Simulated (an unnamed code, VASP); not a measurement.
**SiTe2: VASP beside the unnamed code**

Wanted: the spread between two codes on one cell, functional and k mesh. The cell is taken from a series of runs on this material, whose earlier steps may have relaxed, scaled, displaced or heated it; both programs get it as it stands.

Method: plane waves, with VASP 6.6.1 beside it; PBE, in the unnamed code.

**1. Set-up**

The cell holds 3 atoms: 1 Si and 2 Te. Cell: a = 3.578 Å, b = 3.686 Å, c = 31.000 Å, α = 90.0°, β = 90.0°, γ = 119.0°. Vacuum lies along c.

As a file:

```cif
data_structure
_symmetry_space_group_name_H-M 'P 1'
_symmetry_Int_Tables_number 1
_cell_length_a 3.5780
_cell_length_b 3.6859
_cell_length_c 31.0000
_cell_angle_alpha 90.000
_cell_angle_beta 90.000
_cell_angle_gamma 119.037
_cell_volume 357.45
loop_
_atom_site_label
_atom_site_type_symbol
_atom_site_fract_x
_atom_site_fract_y
_atom_site_fract_z
_atom_site_occupancy
Si1 Si 0.33828 0.67656 0.32258 1
Te2 Te 0.66419 0.32839 0.38344 1
Te3 Te 0.66419 0.32839 0.26173 1
```

**2. VASP: zone-centre phonons, PBE**

Second derivatives magnify differences that forces hide, and they need a tight electronic threshold.

Lines of VASP's logs that name or quote its potential files are left out.

INCAR reads:

```
SYSTEM = SiTe2
PREC = Accurate
ENCUT = 500
EDIFF = 1E-08
NELM = 120
ISMEAR = 1
SIGMA = 0.2
LREAL = .FALSE.
ALGO = Normal
GGA = PE
NBANDS = 14
LORBIT = 11
LWAVE = .FALSE.
LCHARG = .FALSE.
ISIF = 2
LDIPOL = .TRUE.
IDIPOL = 3
DIPOL = 0.5 0.5 0.323
LVHAR = .TRUE.
IBRION = 8
LASPH = .TRUE.
GGA_COMPAT = .FALSE.
NELMDL = -8
KPAR = 2
```

POSCAR reads:

```
SiTe2
1.0
    3.5780412400      0.0000000000      0.0000000000
   -1.7890206200      3.2226215940      0.0000000000
    0.0000000000      0.0000000000     31.0000000000
Si Te
1 2
Direct
    0.3382794928      0.6765589855      0.3225806452
    0.6641935870      0.3283871738      0.3834359424
    0.6641935870      0.3283871738      0.2617253480
```

KPOINTS reads:

```
Automatic mesh
0
Gamma
15 15 1
0 0 0
```

PAW data sets: Si and Te (PBE family, release 64).

Started as:

```bash
$ mpirun -np 2 vasp_std
```

Numbers of over 12 decimals in the logs are rounded to 6 here.

The program printed:

```text
[banner, memory and clock lines left out]
running    2 mpi-ranks, on    1 nodes
 distrk:  each k-point on    1 cores,    2 groups
 distr:  one band on    1 cores,    1 groups

 POSCAR found type information on POSCAR SiTe
 POSCAR found :  2 types and       3 ions
 LDA part: xc-table for (Slater+PW92), standard interpolation
 POSCAR, INCAR and KPOINTS ok, starting setup
 FFT: planning ... GRIDC
 FFT: planning ... GRID_SOFT
 FFT: planning ... GRID
 WAVECAR not read
 entering main loop
       N       E                     dE             d eps       ncg     rms          rms(c)
DAV:   1     0.101750065755E+03    0.10175E+03   -0.42744E+03  1792   0.735E+02
DAV:   2    -0.107878245334E+01   -0.10283E+03   -0.95329E+02  3046   0.122E+02
DAV:   3    -0.106068151199E+02   -0.95280E+01   -0.93690E+01  2390   0.461E+01
DAV:   4    -0.108663571589E+02   -0.25954E+00   -0.25881E+00  2374   0.957E+00
DAV:   5    -0.108758572347E+02   -0.95001E-02   -0.94985E-02  2802   0.195E+00
DAV:   6    -0.108759545204E+02   -0.97286E-04   -0.97284E-04  2512   0.175E-01
DAV:   7    -0.108759586597E+02   -0.41393E-05   -0.41392E-05  2842   0.333E-02
DAV:   8    -0.108759587329E+02   -0.73147E-07   -0.73157E-07  2598   0.341E-03    0.802E+00
DAV:   9    -0.108119087517E+02    0.64050E-01   -0.75246E-02  2248   0.199E+00    0.446E+00
DAV:  10    -0.108013676140E+02    0.10541E-01   -0.43651E-02  2428   0.121E+00    0.571E-01
DAV:  11    -0.108012468007E+02    0.12081E-03   -0.36465E-03  2420   0.377E-01    0.296E-01
DAV:  12    -0.108010358121E+02    0.21099E-03   -0.47636E-04  2666   0.130E-01    0.105E-01
DAV:  13    -0.108009401689E+02    0.95643E-04   -0.12042E-04  2440   0.597E-02    0.235E-02
DAV:  14    -0.108009562683E+02   -0.16099E-04   -0.19964E-05  2414   0.229E-02    0.182E-02
[...]
DAV:  21    -0.108012142193E+02   -0.42976E-05   -0.83552E-08  2202   0.880E-04    0.173E-04
DAV:  22    -0.108012155935E+02   -0.13742E-05   -0.12745E-08  2260   0.328E-04    0.164E-04
DAV:  23    -0.108012167934E+02   -0.11999E-05   -0.15845E-08  2130   0.330E-04    0.715E-05
DAV:  24    -0.108012172918E+02   -0.49844E-06   -0.32414E-09  1822   0.171E-04    0.340E-05
DAV:  25    -0.108012175635E+02   -0.27168E-06   -0.14996E-09  1590   0.125E-04    0.421E-05
DAV:  26    -0.108012175998E+02   -0.36323E-07    0.44810E-10  1738   0.442E-05    0.271E-05
DAV:  27    -0.108012176250E+02   -0.25171E-07    0.51734E-10  1410   0.329E-05    0.517E-06
DAV:  28    -0.108012176275E+02   -0.24795E-08    0.61819E-10  1580   0.133E-05
   1 F= -.10801218E+02 E0= -.10802674E+02  d E =0.436970E-02
 Linear response reoptimize wavefunctions to high precision
DAV:   1    -0.108012176282E+02   -0.70145E-09    0.61883E-10  1570   0.666E-06
DAV:   2    -0.108012176282E+02   -0.13188E-10    0.62486E-10  1520   0.310E-06
 Linear response DOF=           6
 Linear response progress:
  Degree of freedom:   1/  6
       N       E                     dE             d eps       ncg     rms          rms(c)
RMM:   1    -0.160759375313E-01   -0.16076E-01    0.44927E-03  7304   0.718E-01
RMM:   2    -0.145549814860E-01    0.15210E-02   -0.98772E-04  4979   0.173E-01    0.606E-02
RMM:   3    -0.145345818985E-01    0.20400E-04   -0.42688E-05  4997   0.406E-02    0.347E-02
RMM:   4    -0.145278595033E-01    0.67224E-05   -0.13869E-05  5105   0.237E-02    0.421E-03
RMM:   5    -0.145203163400E-01    0.75432E-05   -0.79329E-07  5404   0.605E-03    0.165E-03
RMM:   6    -0.145157210627E-01    0.45953E-05   -0.73302E-08  5466   0.150E-03    0.492E-04
RMM:   7    -0.145158675845E-01   -0.14652E-06   -0.58308E-09  5509   0.532E-04    0.123E-04
RMM:   8    -0.145163683845E-01   -0.50080E-06    0.48124E-09  5611   0.176E-04    0.289E-05
RMM:   9    -0.145162451597E-01    0.12322E-06    0.36616E-09  5670   0.668E-05    0.113E-05
RMM:  10    -0.145162128635E-01    0.32296E-07    0.14032E-09  5817   0.240E-05    0.242E-06
RMM:  11    -0.145162160377E-01   -0.31742E-08   -0.10703E-09  5504   0.149E-05    0.507E-07
 first order change of Fermi-energy  -0.22589E-03
 force on displaced ion       1 direction 1 :  -2.048   0.002   0.000
 Linear response progress:
  Degree of freedom:   2/  6
       N       E                     dE             d eps       ncg     rms          rms(c)
RMM:   1    -0.168167813532E-01   -0.16817E-01    0.58160E-03  4162   0.741E-01
RMM:   2    -0.150480556828E-01    0.17687E-02   -0.11236E-03  2860   0.184E-01    0.664E-02
RMM:   3    -0.150341987235E-01    0.13857E-04   -0.48727E-05  2855   0.430E-02    0.381E-02
RMM:   4    -0.150350118209E-01   -0.81310E-06   -0.13818E-05  2951   0.237E-02    0.455E-03
RMM:   5    -0.150306477369E-01    0.43641E-05   -0.81431E-07  3097   0.596E-03    0.177E-03
RMM:   6    -0.150262115955E-01    0.44361E-05   -0.86043E-08  3066   0.160E-03    0.541E-04
RMM:   7    -0.150263016994E-01   -0.90104E-07   -0.12158E-08  3106   0.612E-04    0.144E-04
RMM:   8    -0.150268354438E-01   -0.53374E-06   -0.25328E-09  3142   0.201E-04    0.368E-05
RMM:   9    -0.150267463154E-01    0.89128E-07   -0.71119E-10  3210   0.709E-05    0.157E-05
RMM:  10    -0.150266828837E-01    0.63432E-07    0.60661E-10  3273   0.293E-05    0.456E-06
RMM:  11    -0.150266890528E-01   -0.61691E-08    0.32341E-10  3320   0.161E-05    0.271E-06
 first order change of Fermi-energy   0.12239E+00
[...]
RMM:   3    -0.375231815345E-01   -0.37111E-02   -0.72050E-03  3607   0.232E-01    0.331E-01
RMM:   4    -0.291388225885E-01    0.83844E-02   -0.21461E-03  3356   0.141E-01    0.750E-02
RMM:   5    -0.291804308491E-01   -0.41608E-04   -0.31606E-04  3037   0.676E-02    0.264E-02
RMM:   6    -0.291898226344E-01   -0.93918E-05   -0.74980E-06  3098   0.163E-02    0.151E-02
RMM:   7    -0.292332831676E-01   -0.43461E-04   -0.63408E-06  3261   0.120E-02    0.332E-03
RMM:   8    -0.292318632989E-01    0.14199E-05   -0.30730E-07  3145   0.296E-03    0.175E-03
RMM:   9    -0.292475975026E-01   -0.15734E-04   -0.72962E-07  3234   0.317E-03    0.892E-04
RMM:  10    -0.292553563326E-01   -0.77588E-05   -0.31980E-07  3195   0.194E-03    0.518E-04
RMM:  11    -0.292594735864E-01   -0.41173E-05   -0.32760E-07  3253   0.152E-03    0.200E-04
RMM:  12    -0.292618949718E-01   -0.24214E-05   -0.33162E-07  3384   0.123E-03    0.139E-04
RMM:  13    -0.292617304628E-01    0.16451E-06   -0.88354E-08  3451   0.511E-04    0.104E-04
RMM:  14    -0.292611252992E-01    0.60516E-06   -0.76797E-08  3380   0.412E-04    0.330E-05
RMM:  15    -0.292604785508E-01    0.64675E-06    0.13710E-08  3434   0.214E-04    0.358E-05
RMM:  16    -0.292600507306E-01    0.42782E-06    0.12667E-08  3422   0.103E-04    0.199E-05
RMM:  17    -0.292597706688E-01    0.28006E-06    0.83750E-09  3379   0.549E-05    0.325E-06
RMM:  18    -0.292597323440E-01    0.38325E-07    0.78037E-09  3197   0.211E-05    0.257E-06
RMM:  19    -0.292597253891E-01    0.69550E-08    0.55823E-09  3008   0.142E-05    0.165E-06
 first order change of Fermi-energy  -0.16112E-01
 force on displaced ion       1 direction 3 :  -0.000   0.000   2.311
 Linear response progress:
  Degree of freedom:   4/  6
       N       E                     dE             d eps       ncg     rms          rms(c)
RMM:   1    -0.378710718897E-01   -0.37871E-01    0.28118E-02  7416   0.964E-01
RMM:   2    -0.375440126217E-01    0.32706E-03   -0.16124E-03  5098   0.254E-01    0.442E-02
RMM:   3    -0.375658720913E-01   -0.21859E-04   -0.93693E-05  5112   0.581E-02    0.331E-02
RMM:   4    -0.375642035828E-01    0.16685E-05   -0.84496E-06  5424   0.186E-02    0.194E-02
RMM:   5    -0.375652385333E-01   -0.10350E-05   -0.29019E-06  5239   0.116E-02    0.216E-03
RMM:   6    -0.375609523646E-01    0.42862E-05   -0.84024E-07  5609   0.301E-03    0.141E-03
RMM:   7    -0.375582108930E-01    0.27415E-05    0.40034E-07  5513   0.107E-03    0.640E-04
RMM:   8    -0.375555939226E-01    0.26170E-05    0.11516E-07  5602   0.552E-04    0.150E-04
RMM:   9    -0.375559682562E-01   -0.37433E-06    0.47948E-08  5783   0.154E-04    0.737E-05
RMM:  10    -0.375561251143E-01   -0.15686E-06    0.28080E-08  5723   0.638E-05    0.182E-05
RMM:  11    -0.375561337878E-01   -0.86735E-08    0.17312E-08  5786   0.246E-05    0.235E-06
 first order change of Fermi-energy  -0.91793E-04
 force on displaced ion       2 direction 1 :  -0.889  -0.003   0.006
 Linear response progress:
  Degree of freedom:   5/  6
       N       E                     dE             d eps       ncg     rms          rms(c)
RMM:   1    -0.391407929374E-01   -0.39141E-01    0.32171E-02  4248   0.988E-01
RMM:   2    -0.388312591147E-01    0.30953E-03   -0.17232E-03  2895   0.260E-01    0.476E-02
RMM:   3    -0.388592952995E-01   -0.28036E-04   -0.98822E-05  2887   0.603E-02    0.361E-02
RMM:   4    -0.388660106786E-01   -0.67154E-05   -0.96872E-06  3065   0.200E-02    0.204E-02
RMM:   5    -0.388824223157E-01   -0.16412E-04   -0.33887E-06  3110   0.121E-02    0.605E-03
RMM:   6    -0.388794311054E-01    0.29912E-05   -0.16892E-06  3108   0.437E-03    0.202E-03
RMM:   7    -0.388765914702E-01    0.28396E-05   -0.75097E-08  3122   0.151E-03    0.609E-04
RMM:   8    -0.388751516644E-01    0.14398E-05   -0.54754E-09  3188   0.506E-04    0.134E-04
RMM:   9    -0.388753395449E-01   -0.18788E-06   -0.39008E-09  3237   0.156E-04    0.666E-05
RMM:  10    -0.388755061321E-01   -0.16659E-06    0.60631E-09  3209   0.711E-05    0.165E-05
RMM:  11    -0.388755404404E-01   -0.34308E-07    0.58412E-09  3293   0.346E-05    0.440E-06
RMM:  12    -0.388755337454E-01    0.66950E-08    0.65167E-10  3310   0.201E-05    0.261E-06
 first order change of Fermi-energy  -0.61291E-01
 force on displaced ion       2 direction 2 :   0.000  -1.013  -0.199
 Linear response progress:
  Degree of freedom:   6/  6
       N       E                     dE             d eps       ncg     rms          rms(c)
RMM:   1    -0.873971573586E-01   -0.87397E-01    0.23443E-01  5177   0.155E+00
RMM:   2    -0.843414818784E-01    0.30557E-02   -0.43153E-03  3072   0.539E-01    0.316E-01
RMM:   3    -0.936900797284E-01   -0.93486E-02   -0.16630E-02  3603   0.372E-01    0.470E-01
[... 3 lines left out ...]
RMM:   7    -0.748786898069E-01   -0.11409E-03   -0.84804E-06  3209   0.123E-02    0.293E-03
RMM:   8    -0.749016991871E-01   -0.23009E-04   -0.55411E-07  3305   0.336E-03    0.212E-03
RMM:   9    -0.749659396267E-01   -0.64240E-04   -0.18587E-06  3142   0.442E-03    0.909E-04
RMM:  10    -0.749732465693E-01   -0.73069E-05   -0.96620E-08  3243   0.109E-03    0.758E-04
RMM:  11    -0.749997894438E-01   -0.26543E-04   -0.10961E-06  3149   0.267E-03    0.365E-04
RMM:  12    -0.750014486180E-01   -0.16592E-05    0.57661E-08  3360   0.558E-04    0.283E-04
RMM:  13    -0.750051971450E-01   -0.37485E-05   -0.94497E-08  3385   0.106E-03    0.160E-04
RMM:  14    -0.750052921622E-01   -0.95017E-07    0.13862E-07  3449   0.349E-04    0.899E-05
RMM:  15    -0.750037143266E-01    0.15778E-05   -0.63499E-08  3412   0.620E-04    0.520E-05
RMM:  16    -0.750035266415E-01    0.18769E-06    0.21009E-07  3392   0.911E-05    0.373E-05
RMM:  17    -0.750020732333E-01    0.14534E-05    0.16113E-08  3456   0.170E-04    0.248E-05
RMM:  18    -0.750018308516E-01    0.24238E-06    0.45324E-09  3482   0.594E-05    0.142E-05
RMM:  19    -0.750016309066E-01    0.19995E-06   -0.40485E-11  3329   0.329E-05    0.692E-06
RMM:  20    -0.750015018776E-01    0.12903E-06   -0.91479E-09  3377   0.229E-05    0.500E-06
RMM:  21    -0.750015025485E-01   -0.67090E-09   -0.88796E-10  3147   0.162E-05    0.260E-06
 first order change of Fermi-energy   0.39034E+00
 force on displaced ion       2 direction 3 :  -0.000  -0.199  -6.591
 Linear response finished
```

Hardware: 2 MPI ranks of Intel Xeon Platinum 8488C (Sapphire Rapids), shared host.

OUTCAR, selected parts (step 2):

```text
ion  position               nearest neighbor table
   1  0.338  0.677  0.323-   2 2.82   3 2.82   2 2.83   3 2.83   2 2.83   3 2.83
   2  0.664  0.328  0.383-   1 2.82   1 2.83   1 2.83
   3  0.664  0.328  0.262-   1 2.82   1 2.83   1 2.83

  LATTYP: Found a base centered orthorhombic cell.
 ALAT       =     3.5780412400
 B/A-ratio  =     1.8013328399
 C/A-ratio  =     8.6639582723

 Subroutine GETGRP returns: Found  4 space group operations
 (whereof  2 operations were pure point group operations)

The static configuration has the point symmetry C_1h.
 The point group associated with its full space group is C_2v.

 Found     64 irreducible k-points:

   k-points           NKPTS =     64   k-points in BZ     NKDIM =     64   number of bands    NBANDS=     14

   dimension x,y,z NGX =    28 NGY =   28 NGZ =  240
   dimension x,y,z NGXF=    56 NGYF=   56 NGZF=  480

   ENCUT  =  500.0 eV  36.75 Ry    6.06 a.u.   6.52  6.72 56.52*2*pi/ulx,y,z

   NELECT =      16.0000    total number of electrons

 k-points in reciprocal lattice and weights: Automatic mesh
   0.00000000  0.00000000  0.00000000       0.004
   0.06666667  0.00000000  0.00000000       0.018
   0.13333333  0.00000000  0.00000000       0.018
   0.20000000  0.00000000  0.00000000       0.018
   0.26666667  0.00000000  0.00000000       0.018
   0.33333333  0.00000000  0.00000000       0.018
   0.40000000  0.00000000  0.00000000       0.018
   0.46666667  0.00000000  0.00000000       0.018
   0.00000000  0.06666667  0.00000000       0.009
[...]
0.00000000  0.46666667  0.00000000       0.009
   0.06666667  0.46666667  0.00000000       0.009

 dipolmoment           0.000000      0.000000     -0.000000 electrons x Angstroem

 average (electrostatic) potential at core
       1 -92.2939       2 -96.8020       3 -96.8020

  Total       -1.1028615     -1.1378428      0.0189731      0.0000000      0.0000000      0.0000000
  in kB       -4.9432798     -5.1000744      0.0850418      0.0000000      0.0000000      0.0000000
  external PRESSURE =      -3.3194375 kB  Pullay stress =       0.0000000 kB

  energy-cutoff  :      500.00
  volume of cell :      357.45
      direct lattice vectors                 reciprocal lattice vectors
     3.578041240  0.000000000  0.000000000     0.279482525  0.155153184  0.000000000
    -1.789020620  3.222621594  0.000000000     0.000000000  0.310306367  0.000000000
     0.000000000  0.000000000 31.000000000     0.000000000  0.000000000  0.032258065

 POSITION                                       TOTAL-FORCE (eV/Angst)
 -----------------------------------------------------------------------------------
      0.00000      2.18029     10.00000        -0.000000     -0.001359      0.000000
      1.78902      1.05827     11.88651         0.000000      0.000679      0.006330
      1.78902      1.05827      8.11349         0.000000      0.000679     -0.006330
 -----------------------------------------------------------------------------------
    total drift:                               -0.000000     -0.000133     -0.000005

 Eigenvectors and eigenvalues of the dynamical matrix
 ----------------------------------------------------

   1 f  =    4.643509 THz    29.176030 2PiTHz  154.890800 cm-1    19.204003 meV
             X         Y         Z           dx          dy          dz
      0.000000  2.180294 10.000000     0.000000   -0.927293    0.000000
      1.789021  1.058268 11.886514    -0.000000    0.217280    0.151172
      1.789021  1.058268  8.113486    -0.000000    0.217280   -0.151172

   2 f  =    4.447627 THz    27.945267 2PiTHz  148.356878 cm-1    18.393900 meV
             X         Y         Z           dx          dy          dz
      0.000000  2.180294 10.000000    -0.949218   -0.000000    0.000000
      1.789021  1.058268 11.886514     0.222469   -0.000000   -0.000000
      1.789021  1.058268  8.113486     0.222469    0.000000   -0.000000

   3 f  =    4.442414 THz    27.912512 2PiTHz  148.182990 cm-1    18.372341 meV
             X         Y         Z           dx          dy          dz
      0.000000  2.180294 10.000000    -0.000000   -0.000000   -0.379196
      1.789021  1.058268 11.886514     0.000000    0.010066    0.654220
      1.789021  1.058268  8.113486     0.000000   -0.010066    0.654220

   4 f  =    3.428936 THz    21.544641 2PiTHz  114.376999 cm-1    14.180934 meV
             X         Y         Z           dx          dy          dz
      0.000000  2.180294 10.000000     0.000000   -0.202908   -0.000000
      1.789021  1.058268 11.886514    -0.000000    0.047616   -0.690758
      1.789021  1.058268  8.113486     0.000000    0.047616    0.690758

   5 f  =    1.338307 THz     8.408833 2PiTHz   44.641129 cm-1     5.534792 meV
             X         Y         Z           dx          dy          dz
      0.000000  2.180294 10.000000    -0.000000   -0.000000    0.004658
      1.789021  1.058268 11.886514     0.000000   -0.706993    0.012228
      1.789021  1.058268  8.113486    -0.000000    0.706993    0.012228

   6 f  =    1.203058 THz     7.559037 2PiTHz   40.129697 cm-1     4.975446 meV
             X         Y         Z           dx          dy          dz
      0.000000  2.180294 10.000000    -0.000000   -0.000000    0.000000
      1.789021  1.058268 11.886514     0.707107    0.000000    0.000000
      1.789021  1.058268  8.113486    -0.707107   -0.000000   -0.000000

   7 f/i=    0.001160 THz     0.007288 2PiTHz    0.038691 cm-1     0.004797 meV
             X         Y         Z           dx          dy          dz
      0.000000  2.180294 10.000000     0.314618    0.000000   -0.000000
      1.789021  1.058268 11.886514     0.671199    0.000000    0.000000
      1.789021  1.058268  8.113486     0.671199    0.000000   -0.000000

   8 f/i=    0.001498 THz     0.009411 2PiTHz    0.049963 cm-1     0.006195 meV
             X         Y         Z           dx          dy          dz
      0.000000  2.180294 10.000000     0.000000   -0.314572   -0.000000
      1.789021  1.058268 11.886514     0.000000   -0.671209   -0.000066
      1.789021  1.058268  8.113486     0.000000   -0.671209    0.000066

   9 f/i=    5.176767 THz    32.526587 2PiTHz  172.678363 cm-1    21.409379 meV
             X         Y         Z           dx          dy          dz
      0.000000  2.180294 10.000000    -0.000000   -0.000000   -0.925305
      1.789021  1.058268 11.886514    -0.000000   -0.007684   -0.268042
      1.789021  1.058268  8.113486    -0.000000    0.007684   -0.268042

 ELASTIC MODULI CONTR FROM IONIC RELAXATION (kBar)
 Direction    XX          YY          ZZ          XY          YZ          ZX
 --------------------------------------------------------------------------------
 XX         -62.5005     -4.8823    -77.3884      0.0000     -0.0000      0.0000
 YY          -4.8823    -17.2062    -49.0479      0.0000      0.0000      0.0000
 ZZ         -77.3884    -49.0479   -205.7329      0.0000      0.0000      0.0000
 XY           0.0000      0.0000      0.0000     -1.7302     -0.0000     -0.0000
 YZ          -0.0000      0.0000      0.0000     -0.0000     -1.2528      0.0000
 ZX           0.0000      0.0000      0.0000     -0.0000      0.0000    -57.8969
 --------------------------------------------------------------------------------

 vacuum level on the upper side and lower side of the slab         2.596         2.596
```

Energies printed during the response cycles are not total energies of the cell.

**Rerun: the dipole correction in a response run**

The input of VASP's phonon run in step 2 combines linear response (IBRION = 8) with the dipole correction (LDIPOL). VASP doesn't warn of that, but in this version the combination can spoil the modes that move atoms along the normal. The modes show it: a free slab can be moved in any direction at no cost, so three of them must be zero, yet only two lie within 10 cm⁻¹ of zero.

The rerun leaves the dipole correction out. Changes to INCAR:

```diff
-LDIPOL = .TRUE.
-IDIPOL = 3
-DIPOL = 0.5 0.5 0.323
-LVHAR = .TRUE.
-KPAR = 2
+KPAR = 8
```

KPAR shares the k points among the ranks. The runs of the test:

| run | LDIPOL |
| --- | --- |
| first run | on |
| rerun | off |
| finite displacements | on |

The modes in cm⁻¹, with imaginary ones negative and each column sorted, so that a row need not be the same vibration throughout:

| no. | first run | rerun | finite displacements |
| --- | --- | --- | --- |
| 1 | -172.7 | -0.1 | -0.1 |
| 2 | 0.0 | -0.1 | 0.0 |
| 3 | 0.0 | 0.0 | 0.0 |
| 4 | 40.1 | 40.1 | 40.6 |
| 5 | 44.6 | 44.5 | 44.5 |
| 6 | 114.4 | 114.4 | 114.4 |
| 7 | 148.2 | 133.8 | 134.0 |
| 8 | 148.4 | 148.4 | 148.3 |
| 9 | 154.9 | 154.9 | 154.9 |

Finite displacements (IBRION = 6) are an independent check, and do work with the dipole correction. Row by row, the rerun and that check differ by at most 0.5 cm⁻¹. The first run was on 2 MPI ranks of Intel Xeon Platinum 8488C (Sapphire Rapids), shared host. The new runs used another build of VASP 6.6.1, on 8 MPI ranks of AMD EPYC (Zen 3) in a virtual machine, shared host.

Row by row, the first run and the rerun differ most at no. 1 (-172.7 against -0.1 cm⁻¹) and no. 7 (148.2 against 133.8 cm⁻¹). These values supersede the first ones. Other numbers and conclusions above still rest on the first settings, and may be off too.

[end of part 1 of 2]

[Lines on the potential files, build, host, timing and source positions are cut from VASP's logs without a mark.]

[Logs are printed without paths, hosts, clocks, repeated set-up lines and the standing remarks that a program may print on its own settings, such as how far it seeks lower states.]

[Hosts, paths, dates, database ids (printed as entryN), source tags and the programs' standing remarks are cut or masked in the printed files.]

[VASP runs that did not converge can be left out without a line of their own.]
